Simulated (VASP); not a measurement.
# HfS2 (P-3m1) in VASP: notebook

The runs below take HfS2 through evGW0 quasiparticle levels, band structure, with LDA, PBE.

Program: VASP 6.6.1. These are calculated values, not measurements. Logs are shortened: lines on timing, memory, paths and dates and some standing lists are left out, and cuts for length are marked.

**Experimental background.**

From “Stress-Tuned Optical Transitions in Layered 1T-MX2 (M= Hf, Zr, Sn; X= S, Se) Crystals”, 2022, arxiv:2210.12074, for a bulk crystal of HfS2: band gap 1.96 eV (indirect).

From “Stress-Tuned Optical Transitions in Layered 1T-MX2 (M=Hf, Zr, Sn; X=S, Se) Crystals”, 2022, pmc:9565717, for a bulk crystal of HfS2: band gap 1.96 eV (indirect).

The runs below are set against these values where they give the same quantity.

## Step 1: The crystal as given

It takes space group P-3m1 (No. 164, trigonal). The conventional cell has a = 3.640 Å, b = 3.640 Å, c = 6.056 Å, α = 90.00°, β = 90.00°, γ = 120.00°. Hf (site symmetry -3m) has 6 S at 2.54 Å as nearest neighbours. S (site symmetry 3m) is surrounded by 3 Hf at 2.54 Å.

The cell is a database's computed one.

## Step 2: EvGW0 quasiparticle levels, LDA

Input file POSCAR:

```
HfS2
1.0
    3.6396641800      0.0000000000      0.0000000000
   -1.8198320900      3.1520416411      0.0000000000
    0.0000000000      0.0000000000      6.0555624700
Hf S
1 2
Direct
    0.0000000000      0.0000000000      0.0000000000
    0.3333333333      0.6666666667      0.2360479500
    0.6666666667      0.3333333333      0.7639520500
```

Input file INCAR.step1:

```
SYSTEM = HfS2
ALGO = Normal ; EDIFF = 1E-8
ENCUT = 500 ; ISMEAR = 0
LASPH = .True. ; LCHARG = .False.
LREAL = .False. ; LWAVE = .True.
NELM = 80 ; PREC = Accurate
SIGMA = 0.01
```

Input file INCAR.step2:

```
SYSTEM = HfS2
ALGO = Exact ; EDIFF = 1E-8
ENCUT = 500 ; ISMEAR = 0
ISTART = 1 ; LASPH = .True.
LCHARG = .False. ; LOPTICS = .True.
LREAL = .False. ; LWAVE = .True.
NBANDS = 169 ; NELM = 1
PREC = Accurate ; SIGMA = 0.01
```

Input file INCAR.step3:

```
SYSTEM = HfS2
ALGO = EVGW0 ; EDIFF = 1E-8
ENCUT = 500 ; ENCUTGW = 100
ISMEAR = 0 ; ISTART = 1
LASPH = .True. ; LCHARG = .False.
LREAL = .False. ; LWAVE = .False.
NBANDS = 169 ; NBANDSGW = 20
NELMGW = 4 ; NOMEGA = 64
PREC = Accurate ; PRECFOCK = Fast
SIGMA = 0.01
```

Input file KPOINTS:

```
k-points
0
Gamma
  4 4 2
  0 0 0
```

Potentials or basis: VASP PAW LDA potentials, release 64 (Hf_sv_GW, S_GW).

Launch:

```
cat potpaw_LDA.64/Hf_sv_GW/POTCAR potpaw_LDA.64/S_GW/POTCAR > POTCAR
cp INCAR.step1 INCAR
mpirun -np 1 vasp_std > vasp.out
cp INCAR.step2 INCAR
mpirun -np 1 vasp_std > vasp.out
cp INCAR.step3 INCAR
mpirun -np 1 vasp_std > vasp.out
```

OUTCAR:

```text
SYSTEM = HfS2
   EDIFF = 1E-8
   ENCUT = 500
   ENCUTGW = 100
   ISMEAR = 0
   ISTART = 1
   LASPH = .True.
   LREAL = .False.
   NELMGW = 4
   PREC = Accurate
   PRECFOCK = Fast

 ion  position               nearest neighbor table
   1  0.000  0.000  0.000-   2 2.54   3 2.54   2 2.54   3 2.54   3 2.54   2 2.54
   2  0.333  0.667  0.236-   1 2.54   1 2.54   1 2.54
   3  0.667  0.333  0.764-   1 2.54   1 2.54   1 2.54

  LATTYP: Found a hexagonal cell.
 ALAT       =     3.6396641800
 C/A-ratio  =     1.6637695596

  Lattice vectors:

 A1 = (   3.6396641800,   0.0000000000,   0.0000000000)
 A2 = (  -1.8198320900,   3.1520416411,   0.0000000000)
 A3 = (   0.0000000000,   0.0000000000,   6.0555624700)

Analysis of symmetry for initial positions (statically):
=====================================================================
 Subroutine PRICEL returns:
 Original cell was already a primitive cell.

 Routine SETGRP: Setting up the symmetry group for a
 hexagonal supercell.

 Subroutine GETGRP returns: Found 12 space group operations
 (whereof 12 operations were pure point group operations)
 out of a pool of 24 trial point group operations.

The static configuration has the point symmetry D_3d.

Analysis of symmetry for dynamics (positions and initial velocities):
=====================================================================
 Subroutine PRICEL returns:
 Original cell was already a primitive cell.

 Routine SETGRP: Setting up the symmetry group for a
 hexagonal supercell.

 Subroutine GETGRP returns: Found 12 space group operations
 (whereof 12 operations were pure point group operations)
 out of a pool of 24 trial point group operations.

The dynamic configuration has the point symmetry D_3d.

 Subroutine INISYM returns: Found 12 space group operations
 (whereof 12 operations are pure point group operations),
 and found     1 'primitive' translations

----------------------------------------------------------------------------------------

                                     Primitive cell

  volume of cell :      69.4717

  direct lattice vectors                    reciprocal lattice vectors
     3.639664180  0.000000000  0.000000000     0.274750623  0.158627346  0.000000000
    -1.819832090  3.152041641  0.000000000     0.000000000  0.317254692  0.000000000
     0.000000000  0.000000000  6.055562470     0.000000000  0.000000000  0.165137426

  length of vectors
     3.639664180  3.639664180  6.055562470     0.317254692  0.317254692  0.165137426

  position of ions in fractional coordinates (direct lattice)
     0.000000000  0.000000000  0.000000000
     0.333333333  0.666666667  0.236047950
     0.666666667  0.333333333  0.763952050

  ion indices of the primitive-cell ions
   primitive index   ion index
                 1           1
                 2           2
                 3           3

----------------------------------------------------------------------------------------

 KPOINTS: k-points

Automatic generation of k-mesh.
 Grid dimensions read from file:
 generate k-points for:    4    4    2

 Generating k-lattice:

  Cartesian coordinates                     Fractional coordinates (reciprocal lattice)
     0.068687656  0.039656836  0.000000000     0.250000000  0.000000000  0.000000000
     0.000000000  0.079313673  0.000000000     0.000000000  0.250000000  0.000000000
     0.000000000  0.000000000  0.082568713     0.000000000  0.000000000  0.500000000

  Length of vectors
     0.079313673  0.079313673  0.082568713

  Shift w.r.t. Gamma in fractional coordinates (k-lattice)
     0.000000000  0.000000000  0.000000000

 Subroutine IBZKPT returns following result:
 ===========================================

 Found      8 irreducible k-points:

 Following reciprocal coordinates:
            Coordinates               Weight
  0.000000  0.000000  0.000000      1.000000
  0.250000 -0.000000  0.000000      6.000000
  0.500000 -0.000000  0.000000      3.000000
  0.250000  0.250000  0.000000      6.000000
  0.000000  0.000000  0.500000      1.000000
  0.250000 -0.000000  0.500000      6.000000
  0.500000 -0.000000  0.500000      3.000000
  0.250000  0.250000  0.500000      6.000000
   k-points           NKPTS =      8   k-points in BZ     NKDIM =     32   number of bands    NBANDS=    169
   number of dos      NEDOS =    301   number of ions     NIONS =      3
   total plane-waves  NPLWV =  37632
   dimension x,y,z NGX =    28 NGY =   28 NGZ =   48
   dimension x,y,z NGXF=    56 NGYF=   56 NGZF=   96
   ions per type =               1   2
   NGX,Y,Z   is equivalent  to a cutoff of  12.79, 12.79, 13.18 a.u.
   NGXF,Y,Z  is equivalent  to a cutoff of  25.58, 25.58, 26.36 a.u.
 SYSTEM =  HfS2
   PREC   = accura    normal or accurate (medium, high low for compatibility)
   ISTART =      1    job   : 0-new  1-cont  2-samecut
   ICHARG =      0    charge: 1-file 2-atom 10-const
   ISPIN  =      1    spin polarized calculation?
   LNONCOLLINEAR =      F non collinear calculations
   LSORBIT =      F    spin-orbit coupling
   LASPH  =      T    aspherical Exc in radial PAW
   ENCUT  =  500.0 eV  36.75 Ry    6.06 a.u.   6.64  6.64 11.04*2*pi/ulx,y,z
   NELM   =     60;   NELMIN=  2; NELMDL=  0     # of ELM steps
   EDIFF  = 0.1E-07   stopping-criterion for ELM
   LREAL  =      F    real-space projection
   EDIFFG = 0.1E-06   stopping-criterion for IOM
   NSW    =      0    number of steps for IOM
   IBRION =     -1    ionic relax: 0-MD 1-quasi-New 2-CG
   NFREE  =      0    steps in history (QN), initial steepest desc. (CG)
   ISIF   =      0    stress and relaxation
   ISYM   =      3    0-nonsym 1-usesym 2-fastsym
   POTIM  = 0.5000    time-step for ionic-motion
   TEBEG  =    0.0;   TEEND  =   0.0 temperature during run
   PSTRESS=    0.0 pullay stress
   NELECT =      24.0000    total number of electrons
   NUPDOWN=      -1.0000    fix difference up-down
   EMIN   =  10.00;   EMAX   =-10.00  energy-range for DOS
   EFERMI =   0.00;   METHOD = LEGACY
   ISMEAR =     0;   SIGMA  =   0.01  broadening in eV -4-tet -1-fermi 0-gaus
   EFERMI_NEDOS =   21; number of points for ismear=-14 and -15
   IALGO  =     38    algorithm
   IMIX   =      4    mixing-type and parameters
     AMIX     =   0.40;   BMIX     =  1.00
     AMIX_MAG =   1.60;   BMIX_MAG =  1.00
  volume/ion in A,a.u.               =      23.16       156.27
  Fermi-wavevector in a.u.,A,eV,Ry     =   1.148707  2.170742 17.953270  1.319528
  Thomas-Fermi vector in A             =   2.285381
   LORBIT       =      0    0 simple, 1 ext, 2 COOP (PROOUT), +10 PAW based schemes
   GGA     = CA    functional components
   LHFCALC =     T    Hartree Fock is set to
   PRECFOCK=fast      Normal, Fast or Accurate (Low or Medium for compatibility)
   ENCUT4O =  -1.0   cutoff for four orbital integrals eV
   NKREDX  =     1    reduce k-point grid by
   NKREDY  =     1    reduce k-point grid by
   NKREDZ  =     1    reduce k-point grid by
   AEXX    =    1.0000 exact exchange contribution
   HFSCREEN=    0.0000 screening length (either q_TF or 0.3 A-1)
   HFSCREENC=   0.0000 screening length for correlation (either q_TF or 0.3 A-1)
   ENCUTFOCK=  -1.0 apply spherical cutoff to Coloumb kernel
   IVDW    =     0    specifies the selected vdW correction
   LEPSILON=     F    determine dielectric tensor
   LRPA    =     F    only Hartree local field effects (RPA)
   LRPAFORCE           =     F    calculate RPA forces
   ENCUTGW             = 100.0    cutoff for response function in eV
   ENCUTGWSOFT         =  80.0    soft cutoff for Coulomb kernel in GW response function in eV
   ENCUTLF             =  -1.0    cutoff for local field effects
   NELMGW              =     4    number of iterations in solving QP/BSE equation
   NELMHF              =     1    number of iterations in the inner HF iteration
   NKREDLFX            =     1    NKREDLFY  =   1   NKREDLFZ  =   1
 non-spin polarized calculation
 Gauss-broadening in eV      SIGMA  =   0.01
  energy-cutoff  :      500.00
  volume of cell :       69.47
 maximum number of plane-waves:      1798
 NGX is ok and might be reduce to    28
  NGX = 16; NGY = 16; NGZ = 28
   NGX = 13   NGY = 13   NGZ = 23
 maximum number of plane-waves:       164
 NGX is ok and might be reduce to    14

 QP shifts <psi_nk| G(iteration)W_0 |psi_nk>: iteration 1
 for sc-GW calculations column KS-energies equals QP-energies in previous step
 and V_xc(KS)=  KS-energies - (<T + V_ion + V_H > + <T+V_H+V_ion>^1  + <V_x>^1)

 k-point   1 :       0.0000    0.0000    0.0000
  band No.  KS-energies  QP-energies   sigma(KS)   V_xc(KS)     V^pw_x(r,r')   Z            occupation Imag(sigma)

      1     -57.7953     -58.3817     -21.5318     -20.4721     -35.0125       0.5534       2.0000       2.0236
      2     -26.6635     -27.9866     -21.1928     -19.2597     -27.9373       0.6845       2.0000       0.8296
      3     -26.5418     -27.8732     -21.3089     -19.3855     -27.9823       0.6922       2.0000       0.7055
      4     -26.5418     -27.8732     -21.3089     -19.3855     -27.9823       0.6922       2.0000       0.7055
      5      -9.0072      -9.4649     -13.8013     -13.1314     -21.1488       0.6833       2.0000       1.6965
      6      -7.3111      -7.7784     -14.6446     -13.9596     -21.4117       0.6821       2.0000       1.3411
[... 180 lines left out ...]
     19      12.1204      12.8905     -10.3410     -11.3299      -5.5452       0.7788       0.0000      -0.4302
     20      12.5824      13.3087     -10.8526     -11.7845      -5.7173       0.7794       0.0000      -0.5096

 QP shifts <psi_nk| G(iteration)W_0 |psi_nk>: iteration 2

 k-point   1 :       0.0000    0.0000    0.0000
  band No. old QP-enery  QP-energies   sigma(KS)   T+V_ion+V_H  V^pw_x(r,r')   Z            occupation Imag(sigma)

      1     -58.3817     -58.7941     -21.7970     -37.3232     -35.0125       0.5584       2.0000       1.8665
      2     -27.9866     -28.3842     -21.1652      -7.4038     -27.9373       0.6827       2.0000       0.8261
      3     -27.8732     -28.2565     -21.2720      -7.1564     -27.9823       0.6905       2.0000       0.7007
      4     -27.8732     -28.2565     -21.2720      -7.1564     -27.9823       0.6905       2.0000       0.7007
      5      -9.4649      -9.5998     -13.7862       4.1242     -21.1488       0.6842       2.0000       1.6988
      6      -7.7784      -7.9083     -14.6174       6.6485     -21.4117       0.6819       2.0000       1.3458
[... 180 lines left out ...]
     19      12.8905      12.9964     -10.4230      23.4502      -5.5452       0.7739       0.0000      -0.4324
     20      13.3087      13.3973     -10.9438      24.3669      -5.7173       0.7747       0.0000      -0.5130

 QP shifts <psi_nk| G(iteration)W_0 |psi_nk>: iteration 3

 k-point   1 :       0.0000    0.0000    0.0000
  band No. old QP-enery  QP-energies   sigma(KS)   T+V_ion+V_H  V^pw_x(r,r')   Z            occupation Imag(sigma)

      1     -58.7941     -58.9701     -21.7878     -37.3232     -35.0125       0.5555       2.0000       1.8744
      2     -28.3842     -28.5031     -21.1548      -7.4038     -27.9373       0.6819       2.0000       0.8265
      3     -28.2565     -28.3697     -21.2642      -7.1564     -27.9823       0.6903       2.0000       0.6993
      4     -28.2565     -28.3697     -21.2642      -7.1564     -27.9823       0.6903       2.0000       0.6993
      5      -9.5998      -9.6355     -13.7762       4.1242     -21.1488       0.6835       2.0000       1.7077
      6      -7.9083      -7.9427     -14.6073       6.6485     -21.4117       0.6817       2.0000       1.3526
[... 180 lines left out ...]
     19      12.9964      13.0118     -10.4339      23.4502      -5.5452       0.7732       0.0000      -0.4332
     20      13.3973      13.4091     -10.9543      24.3669      -5.7173       0.7736       0.0000      -0.5114

 QP shifts <psi_nk| G(iteration)W_0 |psi_nk>: iteration 4

 k-point   1 :       0.0000    0.0000    0.0000
  band No. old QP-enery  QP-energies   sigma(KS)   T+V_ion+V_H  V^pw_x(r,r')   Z            occupation Imag(sigma)

      1     -58.9701     -59.0364     -21.7665     -37.3232     -35.0125       0.5540       2.0000       1.8882
      2     -28.5031     -28.5391     -21.1521      -7.4038     -27.9373       0.6816       2.0000       0.8269
      3     -28.3697     -28.4033     -21.2620      -7.1564     -27.9823       0.6902       2.0000       0.6993
      4     -28.3697     -28.4033     -21.2620      -7.1564     -27.9823       0.6902       2.0000       0.6993
      5      -9.6355      -9.6447     -13.7731       4.1242     -21.1488       0.6835       2.0000       1.7109
      6      -7.9427      -7.9515     -14.6042       6.6485     -21.4117       0.6817       2.0000       1.3552
[... 167 lines left out ...]
      6      -8.1171      -8.1259     -14.6066       6.4765     -21.4363       0.6820       2.0000       1.3528
[... 12 lines left out ...]
     19      13.0118      13.0140     -10.4356      23.4502      -5.5452       0.7732       0.0000      -0.4334
     20      13.4091      13.4107     -10.9558      24.3669      -5.7173       0.7736       0.0000      -0.5111
```

Wall time 9.6 min (1 thread of Intel Xeon Platinum 8488C (Sapphire Rapids), shared host); peak memory 0.92 GiB.

Results:

```
Band gap on the k mesh, mean-field level : 1.01 eV, indirect (least direct gap 1.83 eV)
Quasiparticle gap                        : 2.33 eV
Least direct quasiparticle gap           : 3.27 eV
```

Mean-field levels at points of the mesh, in eV from the valence-band top:
```csv
k point,band 9,band 10,band 11,band 12,band 13,band 14,band 15,band 16
"(0.00, 0.00, 0.00)",-2.78,-0.04,0.00,0.00,1.83,1.83,2.50,5.23
"(0.50, 0.00, 0.00)",-2.47,-2.43,-1.76,-1.21,1.17,3.85,3.86,6.15
"(0.00, 0.00, 0.50)",-2.76,-1.67,-0.09,-0.09,1.80,1.80,2.77,5.82
"(0.50, 0.00, 0.50)",-2.57,-2.31,-1.03,-0.88,1.01,3.84,3.90,5.65
```

Quasiparticle gap after each update of the energies (eV): 2.13, 2.30, 2.33, 2.33

Caveat: the k mesh is coarse (spacing up to 0.52 Å⁻¹), so the values aren't converged; screening cutoff and mesh are small and nothing is extrapolated, so the quasiparticle values aren't converged; spin-orbit coupling is left out, which moves the levels of the heavy elements.

(Part 1 of 3 ends here.)

Checking the settings:

The output of one of the VASP runs behind these results (HfS2, GW on LDA, 4×4×2 mesh) holds a warning:

```
Automatic setting of frequency mesh for GW failed. Frequency mesh
properly not suitable for determining QP energies. Consider
increasing number of kpoints.
```

The frequency grid, with NOMEGA = 64 and OMEGAMAX left to VASP, is too coarse for a Kohn–Sham gap of 1.01 eV. By default VASP stretches the grid to reach the deepest valence level, and Hf_sv_GW holds deep semicore states, so few points are left for the transitions near the gap. The warning speaks of k-points, but it appears when OMEGAMAX/NOMEGA is more than about half the Kohn–Sham gap, and a denser frequency grid ends it on the same k mesh.

So the calculation was run again with these lines in the INCAR, and nothing else changed:

```
NOMEGA = 96
OMEGAMAX = 30
```

The warning no longer appears. A third run, with NOMEGA = 192, tests whether that is enough.

|  | first run | second run | third run |
| --- | --- | --- | --- |
| quasiparticle gap (eV) | 2.33 | 2.19 | 2.16 |
| least direct quasiparticle gap (eV) | 3.27 | 3.12 | 3.09 |

The coarse grid made the gap 0.14 eV wider than the second run's. Refining further moves it by only 0.03 eV, so about 2.16 eV is the value to keep from these settings. The k mesh, the bands and the response cutoff are unchanged, so this says nothing about their convergence.

All runs used VASP 6.6.1, the later ones in a build with local bug fixes that don't change this comparison. The second took 25 min on one core of an Intel Xeon Platinum 8375C, on a shared host.
